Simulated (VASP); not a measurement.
# PdRu2W: a set of VASP runs, part 3 of 5

Several runs on PdRu2W, each with its own level, job or cell. The cell is invented: it takes the structure of a Materials Project entry for MoPdRu2 (space group 187 there), with some of its atoms replaced by other elements, volume scaled by an estimate. It may not be a known or stable phase.

VASP 6.6.1, plane waves and PAW; the level of theory is named at each step.

So far, pressure (GPa): step 2 (relaxation of the start cell) 0.00937; step 3 (reference run) -0.0547.

The structure was built from a prototype and need not be the compound's stable phase.

## 5. Relaxing cell and atoms (r2SCAN + rVV10) with a changed input

This step: r2SCAN with rVV10; plane waves and PAW (W, Pd, Ru_pv); invented cell (VASP 6.6.1).

Properties are meant for the cell that this level of theory prefers, so cell and atoms are relaxed first (ISIF = 3) until forces and stress are small; EDIFFG sets the threshold. r2SCAN adds the kinetic-energy density, costs more than a GGA and is run with LASPH. LUSE_VDW switches on a nonlocal correlation term for dispersion. Some settings are moved from the usual, to see what they do.

Contents of INCAR:

```
SYSTEM = PdRu2W
PREC = Accurate
ENCUT = 400
EDIFF = 1E-06
NELM = 100
ISMEAR = 0
SIGMA = 0.1
LREAL = .FALSE.
ALGO = Normal
METAGGA = R2SCAN
LUSE_VDW = .TRUE.
IVDW_NL = 2
BPARAM = 11.95
CPARAM = 0.0093
LASPH = .TRUE.
NBANDS = 24
LORBIT = 11
LWAVE = .FALSE.
LCHARG = .FALSE.
KPAR = 2
IBRION = 2
NSW = 60
ISIF = 3
EDIFFG = -0.01
```

Contents of POSCAR:

```
PdRu2W
1.0
    2.7670797416      0.0000000000      0.0000000000
   -1.3835398708      2.3963616830      0.0000000000
    0.0000000000      0.0000000000      8.9016354827
W Pd Ru
1 1 2
Direct
    0.0000000000      0.0000000000      0.0000000000
    0.0000000000      0.0000000000      0.5000000000
    0.6666666700      0.3333333300      0.2426002180
    0.6666666700      0.3333333300      0.7573997820
```

Contents of KPOINTS:

```
Automatic mesh
0
Gamma
9 9 3
0 0 0
```

The projector-augmented-wave data sets are W, Pd and Ru_pv (PBE family, release 54).

Command:

```
$ mpirun -np 2 vasp_std
```

The log of the run:

```text
[banner, memory and clock lines left out]
running    2 mpi-ranks, on    1 nodes
 distrk:  each k-point on    1 cores,    2 groups
 distr:  one band on    1 cores,    1 groups

 POSCAR found type information on POSCAR W PdRu
 POSCAR found :  3 types and       4 ions
|                                                                             |
|               ----> ADVICE to this user running VASP <----                  |
|                                                                             |
|     You have switched on vdW-DFT.                                           |
|     This routine was written and supplied by Jiri Klimes. We recommend      |
|     that you carefully read and cite the following publications:            |
|       J. Klimes, D.R. Bowler, A. Michelides                                 |
|          J. Phys.: Cond Matt. 22 022201 (2010)                              |
|       J. Klimes, D.R. Bowler, A. Michelides                                 |
|          Phys. Rev. B. 83, 195131 (2011)                                    |
|     and references therein.                                                 |
|                                                                             |

|                                                                             |
|               ----> ADVICE to this user running VASP <----                  |
|                                                                             |
|     You enforced a specific xc type in the INCAR file but a different       |
|     [... a line on the potential file left out ...]
|     I HOPE YOU KNOW WHAT YOU ARE DOING!                                     |
|                                                                             |

 LDA part: xc-table for (None), standard interpolation
 POSCAR, INCAR and KPOINTS ok, starting setup
 FFT: planning ... GRIDC
 FFT: planning ... GRID_SOFT
[... 15 lines left out ...]
Total rVV10 correction in eV:      0.8822847    53.9893545
DAV:   7    -0.124285458481E+03    0.35947E+01   -0.49088E+01  1632   0.382E+01    0.752E+00
Total rVV10 correction in eV:      0.8717987    53.9893544
Total rVV10 correction in eV:      0.8717987    53.9893544
DAV:   8    -0.124647450521E+03   -0.36199E+00   -0.19826E+01  1640   0.239E+01    0.895E+00
Total rVV10 correction in eV:      0.8693118    53.9893545
Total rVV10 correction in eV:      0.8693118    53.9893545
DAV:   9    -0.123893769161E+03    0.75368E+00   -0.69021E+00  1584   0.177E+01    0.299E+00
Total rVV10 correction in eV:      0.8643088    53.9893545
Total rVV10 correction in eV:      0.8643088    53.9893545
DAV:  10    -0.123963071559E+03   -0.69302E-01   -0.52176E-01  1600   0.465E+00    0.116E+00
Total rVV10 correction in eV:      0.8616487    53.9893544
Total rVV10 correction in eV:      0.8616487    53.9893544
DAV:  11    -0.123957018731E+03    0.60528E-02   -0.18441E-01  1616   0.285E+00    0.330E-01
Total rVV10 correction in eV:      0.8616186    53.9893544
Total rVV10 correction in eV:      0.8616186    53.9893544
DAV:  12    -0.123956410219E+03    0.60851E-03   -0.14072E-02  1544   0.873E-01    0.135E-01
Total rVV10 correction in eV:      0.8620223    53.9893544
Total rVV10 correction in eV:      0.8620223    53.9893544
DAV:  13    -0.123956573440E+03   -0.16322E-03   -0.12029E-03  1736   0.206E-01    0.637E-02
Total rVV10 correction in eV:      0.8620085    53.9893544
Total rVV10 correction in eV:      0.8620085    53.9893544
DAV:  14    -0.123956612057E+03   -0.38617E-04   -0.10241E-04  1488   0.695E-02    0.138E-02
Total rVV10 correction in eV:      0.8620444    53.9893544
Total rVV10 correction in eV:      0.8620444    53.9893544
DAV:  15    -0.123956607903E+03    0.41536E-05   -0.90906E-06  1472   0.222E-02    0.824E-03
Total rVV10 correction in eV:      0.8620464    53.9893544
Total rVV10 correction in eV:      0.8620464    53.9893544
DAV:  16    -0.123956607168E+03    0.73465E-06   -0.38623E-06  1048   0.147E-02
|                                                                             |
|           W    W    AA    RRRRR   N    N  II  N    N   GGGG   !!!           |
|           W    W   A  A   R    R  NN   N  II  NN   N  G    G  !!!           |
|           W    W  A    A  R    R  N N  N  II  N N  N  G       !!!           |
|           W WW W  AAAAAA  RRRRR   N  N N  II  N  N N  G  GGG   !            |
|           WW  WW  A    A  R   R   N   NN  II  N   NN  G    G                |
|           W    W  A    A  R    R  N    N  II  N    N   GGGG   !!!           |
|                                                                             |
|     Your highest band is occupied at some k-points! Unless you are          |
|     performing a calculation for an insulator or semiconductor, without     |
|     unoccupied bands, you have included TOO FEW BANDS!! Please increase     |
|     the parameter NBANDS in file INCAR to ensure that the highest band      |
|     is unoccupied at all k-points. It is always recommended to include      |
|     a few unoccupied bands to accelerate the convergence of                 |
|     molecular-dynamics runs (even for insulators or semiconductors),        |
|     since the presence of unoccupied bands improves wavefunction            |
|     prediction and helps to suppress 'band-crossings'.                      |
|                                                                             |

Total rVV10 correction in eV:      0.8620448    53.9893544
Total rVV10 correction in eV:      0.8620448    53.9893544
Total rVV10 correction in eV:      0.8620441    53.9893544
Total rVV10 correction in eV:      0.8620441    53.9893544
   1 F= -.12395661E+03 E0= -.12395032E+03  d E =-.123957E+03
 curvature:   0.00 expect dE= 0.000E+00 dE for cont linesearch  0.000E+00
[...]
DAV:   4    -0.123755690847E+03    0.52574E-01   -0.74729E+00  1680   0.184E+01    0.479E+00
Total rVV10 correction in eV:      0.7949916    53.9893575
Total rVV10 correction in eV:      0.7949916    53.9893575
DAV:   5    -0.123725734583E+03    0.29956E-01   -0.66927E-01  1488   0.657E+00    0.348E+00
Total rVV10 correction in eV:      0.7991710    53.9893575
Total rVV10 correction in eV:      0.7991710    53.9893575
DAV:   6    -0.123732475138E+03   -0.67406E-02   -0.14766E-01  1576   0.239E+00    0.968E-01
Total rVV10 correction in eV:      0.8012441    53.9893575
Total rVV10 correction in eV:      0.8012441    53.9893575
DAV:   7    -0.123736201959E+03   -0.37268E-02   -0.30840E-02  1552   0.132E+00    0.368E-01
Total rVV10 correction in eV:      0.8021422    53.9893575
Total rVV10 correction in eV:      0.8021422    53.9893575
DAV:   8    -0.123735924590E+03    0.27737E-03   -0.28229E-03  1456   0.475E-01    0.235E-01
Total rVV10 correction in eV:      0.8025391    53.9893575
Total rVV10 correction in eV:      0.8025391    53.9893575
DAV:   9    -0.123735741933E+03    0.18266E-03   -0.68598E-04  1480   0.204E-01    0.538E-02
Total rVV10 correction in eV:      0.8028656    53.9893575
Total rVV10 correction in eV:      0.8028656    53.9893575
DAV:  10    -0.123735758721E+03   -0.16788E-04   -0.13927E-04  1728   0.777E-02    0.247E-02
Total rVV10 correction in eV:      0.8028804    53.9893575
Total rVV10 correction in eV:      0.8028804    53.9893575
DAV:  11    -0.123735754742E+03    0.39787E-05   -0.39097E-05  1592   0.339E-02    0.702E-03
Total rVV10 correction in eV:      0.8028904    53.9893575
Total rVV10 correction in eV:      0.8028904    53.9893575
DAV:  12    -0.123735752889E+03    0.18531E-05   -0.45138E-06  1128   0.156E-02    0.656E-03
Total rVV10 correction in eV:      0.8028887    53.9893575
Total rVV10 correction in eV:      0.8028887    53.9893575
DAV:  13    -0.123735753184E+03   -0.29491E-06   -0.34891E-07   664   0.411E-03
|                                                                             |
|           W    W    AA    RRRRR   N    N  II  N    N   GGGG   !!!           |
|           W    W   A  A   R    R  NN   N  II  NN   N  G    G  !!!           |
|           W    W  A    A  R    R  N N  N  II  N N  N  G       !!!           |
|           W WW W  AAAAAA  RRRRR   N  N N  II  N  N N  G  GGG   !            |
|           WW  WW  A    A  R   R   N   NN  II  N   NN  G    G                |
|           W    W  A    A  R    R  N    N  II  N    N   GGGG   !!!           |
|                                                                             |
|     Your highest band is occupied at some k-points! Unless you are          |
|     performing a calculation for an insulator or semiconductor, without     |
|     unoccupied bands, you have included TOO FEW BANDS!! Please increase     |
|     the parameter NBANDS in file INCAR to ensure that the highest band      |
|     is unoccupied at all k-points. It is always recommended to include      |
|     a few unoccupied bands to accelerate the convergence of                 |
|     molecular-dynamics runs (even for insulators or semiconductors),        |
|     since the presence of unoccupied bands improves wavefunction            |
|     prediction and helps to suppress 'band-crossings'.                      |
|                                                                             |

Total rVV10 correction in eV:      0.8028883    53.9893575
Total rVV10 correction in eV:      0.8028883    53.9893575
Total rVV10 correction in eV:      0.8028887    53.9893575
Total rVV10 correction in eV:      0.8028887    53.9893575
   2 F= -.12373575E+03 E0= -.12373093E+03  d E =0.220854E+00
[...]
|     Your highest band is occupied at some k-points! Unless you are          |
[... from here on, the cycles between the ionic steps are left out ...]
   3 F= -.12398559E+03 E0= -.12397975E+03  d E =-.289869E-01
[...]
|     Your highest band is occupied at some k-points! Unless you are          |
   4 F= -.12398561E+03 E0= -.12397978E+03  d E =-.290074E-01
   5 F= -.12398675E+03 E0= -.12398084E+03  d E =-.113288E-02
   6 F= -.12398675E+03 E0= -.12398085E+03  d E =-.113292E-02
   7 F= -.12398696E+03 E0= -.12398093E+03  d E =-.207823E-03
   8 F= -.12398696E+03 E0= -.12398090E+03  d E =-.212689E-03
   9 F= -.12398692E+03 E0= -.12398087E+03  d E =0.358179E-04
 trial-energy change:    0.000036  1 .order    0.000042   -0.000050    0.000134
 step:   0.2813(harm=  0.2424)  dis= 0.00006  next Energy=  -123.986968 (dE=-0.815E-05)
 bond charge predicted
       N       E                     dE             d eps       ncg     rms          rms(c)
Total rVV10 correction in eV:      0.8444597    53.9893539
Total rVV10 correction in eV:      0.8444597    53.9893539
DAV:   1    -0.123987599935E+03   -0.67470E-03   -0.12974E-02  1368   0.114E+00    0.197E-01
Total rVV10 correction in eV:      0.8451824    53.9893539
Total rVV10 correction in eV:      0.8451824    53.9893539
DAV:   2    -0.123987885975E+03   -0.28604E-03   -0.17820E-02  1608   0.754E-01    0.213E-01
Total rVV10 correction in eV:      0.8450433    53.9893539
Total rVV10 correction in eV:      0.8450433    53.9893539
DAV:   3    -0.123986910261E+03    0.97571E-03   -0.97973E-03  1632   0.488E-01    0.420E-02
Total rVV10 correction in eV:      0.8450700    53.9893539
Total rVV10 correction in eV:      0.8450700    53.9893539
DAV:   4    -0.123986991175E+03   -0.80914E-04   -0.83044E-04  1488   0.219E-01    0.504E-02
Total rVV10 correction in eV:      0.8450646    53.9893539
Total rVV10 correction in eV:      0.8450646    53.9893539
DAV:   5    -0.123986966169E+03    0.25005E-04   -0.19338E-04  1552   0.117E-01    0.155E-02
Total rVV10 correction in eV:      0.8450216    53.9893539
Total rVV10 correction in eV:      0.8450216    53.9893539
DAV:   6    -0.123986966769E+03   -0.59918E-06   -0.24054E-05  1616   0.265E-02    0.557E-03
Total rVV10 correction in eV:      0.8450041    53.9893539
Total rVV10 correction in eV:      0.8450041    53.9893539
DAV:   7    -0.123986967465E+03   -0.69613E-06   -0.18528E-06   712   0.115E-02
|                                                                             |
|           W    W    AA    RRRRR   N    N  II  N    N   GGGG   !!!           |
|           W    W   A  A   R    R  NN   N  II  NN   N  G    G  !!!           |
|           W    W  A    A  R    R  N N  N  II  N N  N  G       !!!           |
|           W WW W  AAAAAA  RRRRR   N  N N  II  N  N N  G  GGG   !            |
|           WW  WW  A    A  R   R   N   NN  II  N   NN  G    G                |
|           W    W  A    A  R    R  N    N  II  N    N   GGGG   !!!           |
|                                                                             |
|     Your highest band is occupied at some k-points! Unless you are          |
|     performing a calculation for an insulator or semiconductor, without     |
|     unoccupied bands, you have included TOO FEW BANDS!! Please increase     |
|     the parameter NBANDS in file INCAR to ensure that the highest band      |
|     is unoccupied at all k-points. It is always recommended to include      |
|     a few unoccupied bands to accelerate the convergence of                 |
|     molecular-dynamics runs (even for insulators or semiconductors),        |
|     since the presence of unoccupied bands improves wavefunction            |
|     prediction and helps to suppress 'band-crossings'.                      |
|                                                                             |

Total rVV10 correction in eV:      0.8449838    53.9893539
Total rVV10 correction in eV:      0.8449838    53.9893539
Total rVV10 correction in eV:      0.8449932    53.9893539
Total rVV10 correction in eV:      0.8449932    53.9893539
  10 F= -.12398697E+03 E0= -.12398091E+03  d E =-.726389E-05
 curvature:  -0.14 expect dE=-0.338E-06 dE for cont linesearch -0.323E-06
 trial: gam= 0.00000 g(F)=  0.100E-06 g(S)=  0.238E-05 ort =-0.123E-04 (trialstep = 0.768E+00)
 search vector abs. value=  0.248E-05
 reached required accuracy - stopping structural energy minimisation
```

It took 4.2 min on 2 MPI ranks of AMD EPYC 9R45, shared host; peak memory 0.48 GiB.

Parts of OUTCAR (step 5):

```text
The static configuration has the point symmetry D_3h.

 Found     24 irreducible k-points:

   k-points           NKPTS =     24   k-points in BZ     NKDIM =     24   number of bands    NBANDS=     24

   NELECT =      44.0000    total number of electrons

 E-fermi :  10.3904

 k-point     1 :       0.0000    0.0000    0.0000
  band No.  band energies     occupation
    ...
     19       8.8600      2.00000
     20       8.8600      2.00000
     21       9.1079      2.00000
     22       9.4016      2.00000
     23       9.4016      2.00000
     24      10.6008      0.00292

 k-point     2 :       0.1111    0.0000    0.0000
  band No.  band energies     occupation
    ...
     20       8.8636      2.00000
     21       9.0474      2.00000
     22       9.4629      2.00000
     23       9.5862      2.00000
     24       9.6538      2.00000

  Total        0.0040573      0.0040573      0.0128306      0.0000000      0.0000000     -0.0000000
  in kB        0.1128659      0.1128659      0.3569199      0.0000000      0.0000000     -0.0000000
  external PRESSURE =       0.1942172 kB  Pullay stress =       0.0000000 kB

  energy-cutoff  :      400.00
  volume of cell :       57.60
      direct lattice vectors                 reciprocal lattice vectors
     2.741887231  0.000000000  0.000000000     0.364712301  0.210566716 -0.000000000
    -1.370943615  2.374544319 -0.000000000    -0.000000000  0.421133433 -0.000000000
    -0.000000000  0.000000000  8.846201237    -0.000000000  0.000000000  0.113042873

 POSITION                                       TOTAL-FORCE (eV/Angst)
 -----------------------------------------------------------------------------------
      2.74189      0.00000      0.00000         0.000000      0.000000      0.000000
     -0.00000      0.00000      4.42310         0.000000      0.000000     -0.000000
      1.37094      0.79151      2.15438         0.000000     -0.000000     -0.001020
      1.37094      0.79151      6.69183        -0.000000      0.000000      0.001020
 -----------------------------------------------------------------------------------
    total drift:                               -0.000024      0.000017      0.000000

  FREE ENERGIE OF THE ION-ELECTRON SYSTEM (eV)
  ---------------------------------------------------
  free  energy   TOTEN  =      -123.9869674648 eV

  energy  without entropy=     -123.9748540695  energy(sigma->0) =     -123.98091077

 total charge
# of ion       s       p       d       tot
------------------------------------------
    1        0.703   0.743   4.298   5.744
    2        0.557   0.529   8.484   9.570
    3        0.395   6.266   5.997  12.658
    4        0.395   6.266   5.997  12.658
--------------------------------------------------
tot          2.051  13.804  24.775  40.630

[... 7 parts as in an earlier step ...]

[... 5 further parts left out ...]
```

CONTCAR:

```
PdRu2W
   1.00000000000000
     2.7418872306203093    0.0000000000000000    0.0000000000000000
    -1.3709436153101546    2.3745443194358269   -0.0000000000000000
    -0.0000000000000000    0.0000000000000000    8.8462012370815835
  W               Pd              Ru
     1     1     2
Direct
     1.0000000000000000    0.0000000000000000    0.0000000000000000
     0.0000000000000000    0.0000000000000000    0.5000000000000000
     0.6666666699999979    0.3333333300000021    0.2435367666223334
     0.6666666699999979    0.3333333300000021    0.7564632333776665
```

The run converged; its settings lie outside those of the reference runs, so its numbers are set aside.

The fault: the highest band is occupied at some k-points, so NBANDS is too small.

Settings moved from the usual: NBANDS = 24.

NBANDS is too small here: the log warns that the highest band is occupied, so needed states are cut off.

## A fault in the set-up: too few bands

The log of the cell relaxation in step 5 has this warning:

```text
|     Your highest band is occupied at some k-points! Unless you are          |
|     performing a calculation for an insulator or semiconductor, without     |
|     unoccupied bands, you have included TOO FEW BANDS!! Please increase     |
|     the parameter NBANDS in file INCAR to ensure that the highest band      |
|     is unoccupied at all k-points. It is always recommended to include      |
|     a few unoccupied bands to accelerate the convergence of                 |
|     molecular-dynamics runs (even for insulators or semiconductors),        |
|     since the presence of unoccupied bands improves wavefunction            |
|     prediction and helps to suppress 'band-crossings'.                      |
```

With 24 bands, the top one holds electrons at some k points. With no empty band above it, the run can't tell whether further states should hold some too. If they should, the Fermi level and all that follows from it are off.

The rerun has more bands. Changes to INCAR:

```diff
-NBANDS = 24
+NBANDS = 40
```

Started by `mpirun -np 2 vasp_std`, it ends with:

```text
DAV:   4    -0.123994129713E+03   -0.14522E-04   -0.41980E-04  2144   0.115E-01    0.538E-02
Total rVV10 correction in eV:      0.8454740    53.9893540
Total rVV10 correction in eV:      0.8454740    53.9893540
DAV:   5    -0.123994102986E+03    0.26727E-04   -0.14491E-04  2128   0.815E-02    0.123E-02
Total rVV10 correction in eV:      0.8454942    53.9893540
Total rVV10 correction in eV:      0.8454942    53.9893540
DAV:   6    -0.123994102038E+03    0.94862E-06   -0.66063E-06  2160   0.147E-02
Total rVV10 correction in eV:      0.8455111    53.9893540
Total rVV10 correction in eV:      0.8455111    53.9893540
Total rVV10 correction in eV:      0.8455107    53.9893540
Total rVV10 correction in eV:      0.8455107    53.9893540
  11 F= -.12399410E+03 E0= -.12398437E+03  d E =-.150393E-04
 trial-energy change:   -0.000015  1 .order   -0.000019   -0.000072    0.000034
 step:   0.5576(harm=  0.5576)  dis= 0.00033  next Energy=  -123.994111 (dE=-0.244E-04)
 reached required accuracy - stopping structural energy minimisation
```

The runs of the test:

| run | bands | energy (eV) | Fermi energy (eV) | volume (Å³/atom) | lattice constant a (Å) | wall time |
| --- | --- | --- | --- | --- | --- | --- |
| first run | 24 | -123.9809 | 10.390 | 14.399 | 2.742 | 4.2 min |
| the same again | 24 | -123.9809 | 10.390 | 14.399 | 2.742 | 11 min |
| test | 32 | -123.9844 | 10.353 | 14.400 | 2.744 | 8.1 min |
| rerun | 40 | -123.9844 | 10.351 | 14.401 | 2.745 | 12 min |

The last step of the series changes these results by at most 0.002 eV, 0.001 Å³/atom and 0.001 Å, which is about how well the rerun is converged in this setting. The warning on the bands is gone from the rerun's log. The first run was on 2 MPI ranks of AMD EPYC 9R45 (Zen 5), shared host. The new runs used another build of VASP 6.6.1, on 2 MPI ranks of AMD EPYC (Zen 4) in a virtual machine, shared host.

The Fermi energy goes from 10.390 to 10.351 eV. These values supersede the first ones. Other numbers and conclusions above still rest on the first settings, and may be off too.

[end of part 3 of 5]

[Lines on the potential files, build, host, timing and source positions are cut from VASP's logs without a mark.]

[Logs are printed without paths, hosts, clocks, repeated set-up lines and the standing remarks that a program may print on its own settings, such as how far it seeks lower states.]

[Hosts, paths, dates, database ids (printed as entryN), source tags and the programs' standing remarks are cut or masked in the printed files.]

[In band tables of VASP the shares of atoms and orbitals are scaled to a sum of 1 inside the atoms' spheres.]
